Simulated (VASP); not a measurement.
Crystal: ZrTaS3.

```
Zr Ta S
1.0
     4.74308    0.00000    0.00000
     0.00000    4.74308    0.00000
     0.00000    0.00000    4.64074
Zr Ta S
1 1 3
Direct
  0.00000 0.00000 0.50000
  0.50000 0.50000 0.00000
  0.50000 0.50000 0.50000
  0.00000 0.50000 0.00000
  0.50000 0.00000 0.00000
```

The cell was generated, and may not be a known phase.

- Program: VASP 6.6.1
- Task: relaxation of cell and atoms
- Functional: PBE
- Potentials or basis: VASP PAW PBE potentials, release 64 (Zr_sv, Ta_pv, S)
- Cutoff: 600 eV
- k mesh: 4 × 4 × 4
- Occupations: gaussian, width 0.1 eV
- Spin: no spin polarisation

At the start: pressure 1.0 GPa; volume 20.88 Å³/atom.

Problem. How do energy, volume and symmetry change on relaxing?

Solution. Over 5 steps the energy falls by 2.0 meV/atom and the volume is 21.01 Å³/atom (+0.6 %); space group P4/mmm (No. 123, to 0.1 Å) before, Pm-3m (No. 221, to 0.1 Å).

Step by step:
```
step  energy change (eV)  largest force (eV/Å)  pressure (GPa)  volume (Å³)
   1              0.0000                0.0000            0.95       104.40
   2             -0.0044                0.0000           -1.22       106.28
   3             -0.0064                0.0000           -0.44       105.49
   4             -0.0064                0.0000           -0.55       105.60
   5             -0.0101                0.0000           -0.01       105.03
```

Final structure:
```cif
data_structure
_symmetry_space_group_name_H-M 'P 1'
_symmetry_Int_Tables_number 1
_cell_length_a 4.7229
_cell_length_b 4.7229
_cell_length_c 4.7085
_cell_angle_alpha 90.000
_cell_angle_beta 90.000
_cell_angle_gamma 90.000
_cell_volume 105.03
loop_
_atom_site_label
_atom_site_type_symbol
_atom_site_fract_x
_atom_site_fract_y
_atom_site_fract_z
_atom_site_occupancy
Zr1 Zr 0.00000 0.00000 0.50000 1
Ta1 Ta 0.50000 0.50000 0.00000 1
S1 S 0.50000 0.50000 0.50000 1
S2 S 0.00000 0.50000 0.00000 1
S3 S 0.50000 0.00000 0.00000 1
```

Caveat: the highest band isn't always empty, so the run may have too few bands.

Timing: the PBE cell relaxation behind this (5 atoms in its input) took 6.5 min on one MPI rank of Intel Xeon 8259CL. Command: `mpirun -np 1 vasp_std > vasp.out`. The host was shared with other jobs, which can slow a run.

Checking the settings:

The output of the VASP run above holds a warning:

```
Your highest band is occupied at some k-points! Unless you are
performing a calculation for an insulator or semiconductor, without
unoccupied bands, you have included TOO FEW BANDS!! Please increase
the parameter NBANDS in file INCAR to ensure that the highest band
is unoccupied at all k-points. It is always recommended to include
a few unoccupied bands to accelerate the convergence of
molecular-dynamics runs (even for insulators or semiconductors),
since the presence of unoccupied bands improves wavefunction
prediction and helps to suppress 'band-crossings'.
```

With 24 bands the highest one wasn't always empty. A run without an empty band can't tell whether further states should be occupied, and if they should, its results are off.

So the calculation was run again with this line in the INCAR, all else as before:

```
NBANDS = 34
```

The warning no longer appears.

|  | first run | second run |
| --- | --- | --- |
| relaxed volume per atom (Å³) | 21.01 | 21.01 |
| relaxed length of the first cell vector (Å) | 4.723 | 4.721 |
| relaxed length of the third cell vector (Å) | 4.709 | 4.713 |

Here the values hardly move, which could only be known by checking.

Both runs used VASP 6.6.1, the later one in a build with local bug fixes. The second took 168 s on one core of an Intel Xeon 6975P-C, on a shared host.
